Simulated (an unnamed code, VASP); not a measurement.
## ZrSi2N4: VASP beside the unnamed code

Aim: how closely do two programs agree when they are given the same cell, functional and k mesh? The cell is taken from a series of runs on this material, whose earlier steps may have relaxed, scaled, displaced or heated it; both programs get it as it stands.

Program: the unnamed code. Level of theory: plane waves, with VASP 6.6.1 beside it; G0W0 gap at PBEsol. Results are calculated unless marked as measured.

## Step 1: Set-up

The cell holds 7 atoms: 1 Zr, 4 N and 2 Si. Cell: a = 3.034 Å, b = 3.034 Å, c = 37.000 Å, α = 90.0°, β = 90.0°, γ = 120.0°. Vacuum lies along c.

Structure file:

```
Zr N Si
1.0
     3.03365    0.00000    0.00000
    -1.51682    2.62722    0.00000
     0.00000    0.00000   37.00000
Zr N Si
1 4 2
Cartesian
  0.0000 0.0000 18.5000
  0.0000 1.7515 19.7357
  1.5168 0.8757 17.2643
  1.5168 0.8757 21.9537
  0.0000 1.7515 15.0463
  0.0000 1.7515 21.4787
  1.5168 0.8757 15.5213
```

## Step 2: VASP: G0W0 gap, PBEsol

Quasiparticle shifts depend on high empty states and on the cores, so they are the hardest test of two PAW sets.

Lines of VASP's logs that name or quote its potential files are left out.

The run reads the wave functions of an earlier VASP run, which isn't shown here.

Contents of INCAR:

```
SYSTEM = ZrSi2N4
PREC = Accurate
ENCUT = 450
ISMEAR = 0
SIGMA = 0.01
LREAL = .FALSE.
GGA = PS
NBANDS = 183
LASPH = .TRUE.
ALGO = EVGW0
NELMGW = 1
ENCUTGW = 39
NOMEGA = 64
PRECFOCK = Fast
NBANDSGW = 28
LWAVE = .FALSE.
LCHARG = .FALSE.
```

Contents of POSCAR:

```
ZrSi2N4
1.0
    3.0336477114      0.0000000000      0.0000000000
   -1.5168238557      2.6272159842      0.0000000000
    0.0000000000      0.0000000000     37.0000000000
Zr N Si
1 4 2
Direct
    0.0000000000      0.0000000000      0.5000000000
    0.3333333333      0.6666666667      0.5333980272
    0.6666666667      0.3333333333      0.4666019728
    0.6666666667      0.3333333333      0.5933432467
    0.3333333333      0.6666666667      0.4066567533
    0.3333333333      0.6666666667      0.5805043980
    0.6666666667      0.3333333333      0.4194956020
```

Contents of KPOINTS:

```
Automatic mesh
0
Gamma
3 3 1
0 0 0
```

Potentials, in the order of the species: Zr_sv_GW, N_GW and Si_GW (PBE family, release 64).

On the command line:

```
> export OMP_NUM_THREADS=4
> mpirun -np 1 vasp_std
```

Numbers of over 12 decimals in the logs are rounded to 6 here.

What it wrote:

```text
[banner, memory and clock lines left out]
running    1 mpi-ranks, on    1 nodes
 distrk:  each k-point on    1 cores,    1 groups
 distr:  one band on    1 cores,    1 groups
 Offloading initialized ...    1 GPUs detected
 POSCAR found type information on POSCAR ZrN Si
 POSCAR found :  3 types and       7 ions
|                                                                             |
|               ----> ADVICE to this user running VASP <----                  |
|                                                                             |
|     You enforced a specific xc type in the INCAR file but a different       |
|     [... a line on the potential file left out ...]
|     I HOPE YOU KNOW WHAT YOU ARE DOING!                                     |
|                                                                             |

|                                                                             |
|           W    W    AA    RRRRR   N    N  II  N    N   GGGG   !!!           |
|           W    W   A  A   R    R  NN   N  II  NN   N  G    G  !!!           |
|           W    W  A    A  R    R  N N  N  II  N N  N  G       !!!           |
|           W WW W  AAAAAA  RRRRR   N  N N  II  N  N N  G  GGG   !            |
|           WW  WW  A    A  R   R   N   NN  II  N   NN  G    G                |
|           W    W  A    A  R    R  N    N  II  N    N   GGGG   !!!           |
|                                                                             |
|     The default for ENCUTGWSOFT is different in this version of VASP.       |
|     please manually set ENCUTGWSOFT =39 in the INCAR file.                  |
|                                                                             |

 LDA part: xc-table for (Slater+PW92), standard interpolation
 found WAVECAR, reading the header
 POSCAR, INCAR and KPOINTS ok, starting setup
 FFT: planning ... GRIDC
 FFT: planning ... GRID_SOFT
 FFT: planning ... GRID
 reading WAVECAR
 the WAVECAR file was read successfully
 initial charge from wavefunction

 The Fermi energy was updated, please check that it is located mid-gap
 values below the HOMO (VB) or above the LUMO (CB) will cause erroneous energies
 E-fermi :  -2.2395

 calculate exact exchange contribution
 the WAVEDER file was read successfully
energies w=
    0.000    0.000    0.565    0.000    1.130    0.000    1.691    0.000
    2.250    0.000    2.803    0.000    3.352    0.000    3.894    0.000
    4.430    0.000    4.959    0.000    5.481    0.000    5.995    0.000
    6.503    0.000    7.004    0.000    7.499    0.000    7.988    0.000
    8.472    0.000    8.951    0.000    9.427    0.000    9.899    0.000
   10.370    0.000   10.839    0.000   11.307    0.000   11.776    0.000
   12.248    0.000   12.721    0.000   13.199    0.000   13.683    0.000
   14.172    0.000   14.670    0.000   15.178    0.000   15.697    0.000
   16.229    0.000   16.776    0.000   17.340    0.000   17.925    0.000
   18.532    0.000   19.164    0.000   19.826    0.000   20.521    0.000
   21.254    0.000   22.030    0.000   22.855    0.000   23.735    0.000
   24.680    0.000   25.700    0.000   26.805    0.000   28.010    0.000
   29.332    0.000   30.792    0.000   32.415    0.000   34.233    0.000
   36.288    0.000   38.632    0.000   41.333    0.000   44.482    0.000
   48.203    0.000   52.669    0.000   58.129    0.000   64.953    0.000
   73.722    0.000   85.393    0.000  101.669    0.000  125.906    0.000
 responsefunction array rank=     187
 LDA part: xc-table for (Slater+PW92), standard interpolation

 allocating  64 responsefunctions rank=   187
 shmem allocating  64 responsefunctions rank=   187
 response function shared by NCSHMEM nodes    1
 Doing            64  frequencies on each core in blocks of            64
NQ=   1    0.0000    0.0000    0.0000,
|.........|.........|.........|.........|.........|.........|.........|.........
 performed         89000 updates of chi_q(r,r)
 total number of BLAS operations         25.02 Gflops
NQ=   2    0.3333    0.0000    0.0000,
|.........|.........|.........|.........|.........|.........|.........|.........
 performed        239000 updates of chi_q(r,r)
 total number of BLAS operations         57.89 Gflops
NQ=   3    0.3333    0.3333    0.0000,
|.........|.........|.........|.........|.........|.........|.........|.........
 performed        348000 updates of chi_q(r,r)
 total number of BLAS operations         79.29 Gflops
 resolving degeneracies of screened two electron integrals

 calculate QP shifts <psi_nk| G(iteration)W_0 |psi_nk>: iteration 1
 entering main loop
```

From OUTCAR (step 2):

```text
ion  position               nearest neighbor table
   1  0.000  0.000  0.500-   2 2.14   3 2.14   2 2.14   3 2.14   3 2.14   2 2.14
   2  0.333  0.667  0.533-   6 1.74   1 2.14   1 2.14   1 2.14
   3  0.667  0.333  0.467-   7 1.74   1 2.14   1 2.14   1 2.14
   4  0.667  0.333  0.593-   6 1.81   6 1.81   6 1.81
   5  0.333  0.667  0.407-   7 1.81   7 1.81   7 1.81
   6  0.333  0.667  0.581-   2 1.74   4 1.81   4 1.81   4 1.81
   7  0.667  0.333  0.419-   3 1.74   5 1.81   5 1.81   5 1.81

  LATTYP: Found a hexagonal cell.
 ALAT       =     3.0336477114
 C/A-ratio  =    12.1965381349

 Subroutine GETGRP returns: Found 12 space group operations
 (whereof 12 operations were pure point group operations)

The static configuration has the point symmetry D_3d.

 Found      3 irreducible k-points:

   k-points           NKPTS =      3   k-points in BZ     NKDIM =      9   number of bands    NBANDS=    183

   dimension x,y,z NGX =    24 NGY =   24 NGZ =  256
   dimension x,y,z NGXF=    48 NGYF=   48 NGZF=  512

   ENCUT  =  450.0 eV  33.07 Ry    5.75 a.u.   5.25  5.25 64.00*2*pi/ulx,y,z

   NELECT =      40.0000    total number of electrons

  energy-cutoff  :      450.00
  volume of cell :      294.89
      direct lattice vectors                 reciprocal lattice vectors
     3.033647711  0.000000000  0.000000000     0.329636166  0.190315529 -0.000000000
    -1.516823856  2.627215984  0.000000000     0.000000000  0.380631058  0.000000000
     0.000000000  0.000000000 37.000000000     0.000000000 -0.000000000  0.027027027

 k-points in reciprocal lattice and weights: Automatic mesh
   0.00000000  0.00000000  0.00000000       0.111
   0.33333333  0.00000000  0.00000000       0.667
   0.33333333  0.33333333  0.00000000       0.222

 E-fermi :  -2.2395

 QP shifts <psi_nk| G(iteration)W_0 |psi_nk>: iteration 1
 for sc-GW calculations column KS-energies equals QP-energies in previous step
 and V_xc(KS)=  KS-energies - (<T + V_ion + V_H > + <T+V_H+V_ion>^1  + <V_x>^1)
 k-point   1 :       0.0000    0.0000    0.0000
  band No.  KS-energies  QP-energies   sigma(KS)   V_xc(KS)     V^pw_x(r,r')   Z            occupation Imag(sigma)
    ...
     17      -5.1614      -5.5855     -14.9535     -14.4628     -18.7588       0.8643       2.0000       0.0992
     18      -4.1834      -4.3365     -15.8249     -15.6480     -19.3512       0.8657       2.0000      -0.0036
     19      -2.8828      -2.6487     -16.7844     -17.0546     -20.4764       0.8665       2.0000      -0.0171
     20      -2.8828      -2.6487     -16.7844     -17.0546     -20.4764       0.8665       2.0000      -0.0171
     21      -0.2347       1.3300     -12.6735     -14.3855      -8.6293       0.9140       0.0000       0.0101
     22       0.5135       2.3510     -13.2509     -15.2956      -8.8078       0.8987       0.0000      -0.0169
     23       0.5135       2.3510     -13.2509     -15.2956      -8.8078       0.8987       0.0000      -0.0169
     24       1.0918       2.4395     -11.8678     -13.3399      -7.9711       0.9155       0.0000      -0.0060
    ...

 k-point   2 :       0.3333    0.0000    0.0000
  band No.  KS-energies  QP-energies   sigma(KS)   V_xc(KS)     V^pw_x(r,r')   Z            occupation Imag(sigma)
    ...
     17      -5.1620      -5.3094     -15.8619     -15.6905     -19.8331       0.8596       2.0000       0.0567
     18      -4.2808      -4.4961     -15.6128     -15.3611     -19.2975       0.8551       2.0000       0.0333
     19      -3.7588      -3.8554     -15.9994     -15.8868     -19.5620       0.8582       2.0000      -0.0039
     20      -3.4421      -3.2704     -16.5771     -16.7755     -20.3237       0.8654       2.0000      -0.0059
     21      -1.5962      -0.2055     -12.3798     -13.8992      -8.9085       0.9153       0.0000       0.0523
     22       1.1112       2.4843     -10.1229     -11.6046      -6.2018       0.9267       0.0000       0.0038
     23       1.6153       3.1203     -10.5932     -12.2392      -6.3613       0.9143       0.0000      -0.0299
     24       2.2936       4.1571     -13.2438     -15.3254      -8.8168       0.8952       0.0000      -0.0655
    ...

 k-point   3 :       0.3333    0.3333    0.0000
  band No.  KS-energies  QP-energies   sigma(KS)   V_xc(KS)     V^pw_x(r,r')   Z            occupation Imag(sigma)
    ...
     17      -5.7460      -5.8077     -15.2873     -15.2149     -19.3191       0.8529       2.0000       0.0999
     18      -4.1648      -4.1451     -15.8564     -15.8792     -19.6116       0.8624       2.0000       0.0085
     19      -3.8232      -4.0088     -16.0878     -15.8694     -19.9445       0.8500       2.0000       0.0223
     20      -3.8232      -4.0088     -16.0878     -15.8694     -19.9445       0.8500       2.0000       0.0223
     21       1.3660       3.1510     -13.4945     -15.4803      -9.4094       0.8989       0.0000      -0.0177
     22       1.3660       3.1510     -13.4945     -15.4803      -9.4094       0.8989       0.0000      -0.0177
     23       1.5434       3.3416     -13.0587     -15.0645      -8.5940       0.8965       0.0000      -0.0424
     24       3.6894       5.3554     -11.2106     -13.0293      -7.2228       0.9161       0.0000      -0.0316
    ...
```

## Correction: the frequency grid was too coarse

The frequency grid of VASP's run of step 2 drew no warning, which doesn't mean that it is fine enough. NOMEGA = 64 has to cover frequencies up to 126 eV, and near 10 eV its points are 0.47 eV apart. Unless CSHIFT is set, fewer frequencies also mean a wider broadening of the response, and a wide broadening shifts the quasiparticle levels.

The cure is more frequencies, with the end of the grid's dense part (OMEGAMAX) set by hand. CSHIFT is fixed as well, or the broadening would change with every grid. After a fresh ground state and empty bands, the GW step runs with these changes:

```diff
-NOMEGA = 64
+NOMEGA = 768
+KPAR = 2
+MAXMEM = 1400
+OMEGAMAX = 30
+CSHIFT = 0.2
```

MAXMEM only caps each rank's memory and KPAR shares the k points among the ranks. Started by `mpirun -np 6 vasp_std`, it gives these band edges in OUTCAR:

```text
 k-point   1 :       0.0000    0.0000    0.0000
  band No.  KS-energies  QP-energies   sigma(KS)   V_xc(KS)     V^pw_x(r,r')   Z            occupation Imag(sigma)
    ...
     20      -2.8828      -2.4626     -16.6037     -17.0546     -20.4764       0.9319       2.0000      -0.0084
    ...
 k-point   2 :       0.3333    0.0000    0.0000
  band No.  KS-energies  QP-energies   sigma(KS)   V_xc(KS)     V^pw_x(r,r')   Z            occupation Imag(sigma)
    ...
     21      -1.5962      -0.3107     -12.5598     -13.8992      -8.9085       0.9597       0.0000       0.0111
```

The series that tests it:

| run | NOMEGA | OMEGAMAX (eV) | CSHIFT (eV) | spacing near 10 eV (eV) | gap (eV) |
| --- | --- | --- | --- | --- | --- |
| first run | 64 | default | default | 0.47 | 2.443 |
| the same again | 64 | default | default | 0.47 | 2.443 |
| test | 192 | 30 | 0.4 | 0.28 | 2.244 |
| test | 192 | 30 | 0.2 | 0.28 | 2.125 |
| test | 384 | 30 | 0.2 | 0.14 | 2.143 |
| rerun | 768 | 30 | 0.2 | 0.07 | 2.152 |
| test | 768 | 30 | 0.1 | 0.07 | 2.087 |

Doubling the grid from 384 to 768 points moves the gap by 9 meV. Halving the broadening from 0.4 to 0.2 eV moves it by 119 meV, and halving it again by 65 meV. So the frequency integration is still uncertain by about 0.14 eV. The first run was on 1 × NVIDIA H100 80GB HBM3 (shared with other runs) with 1 MPI rank × 4 threads of AMD EPYC 7R13 (Zen 3), shared host. The new runs used another build of VASP 6.6.1, on 6 MPI ranks of AMD EPYC (Zen 4) in a virtual machine, shared host.

The quasiparticle gap on this mesh is 2.15 eV, not 2.44 eV: the first grid put it 0.29 eV (14 %) too high. The smallest direct gap goes from 3.06 to 2.78 eV. Anything else that rests on VASP's first quasiparticle levels still carries the first grid's error. Convergence in the bands, the response cutoff and the k mesh is a separate matter, which this test doesn't settle.

(Continued in part 2 of 2.)

[Lines on the potential files, build, host, timing and source positions are cut from VASP's logs without a mark.]

[Logs are printed without paths, hosts, clocks, repeated set-up lines and the standing remarks that a program may print on its own settings, such as how far it seeks lower states.]

[Hosts, paths, dates, database ids (printed as entryN), source tags and the programs' standing remarks are cut or masked in the printed files.]
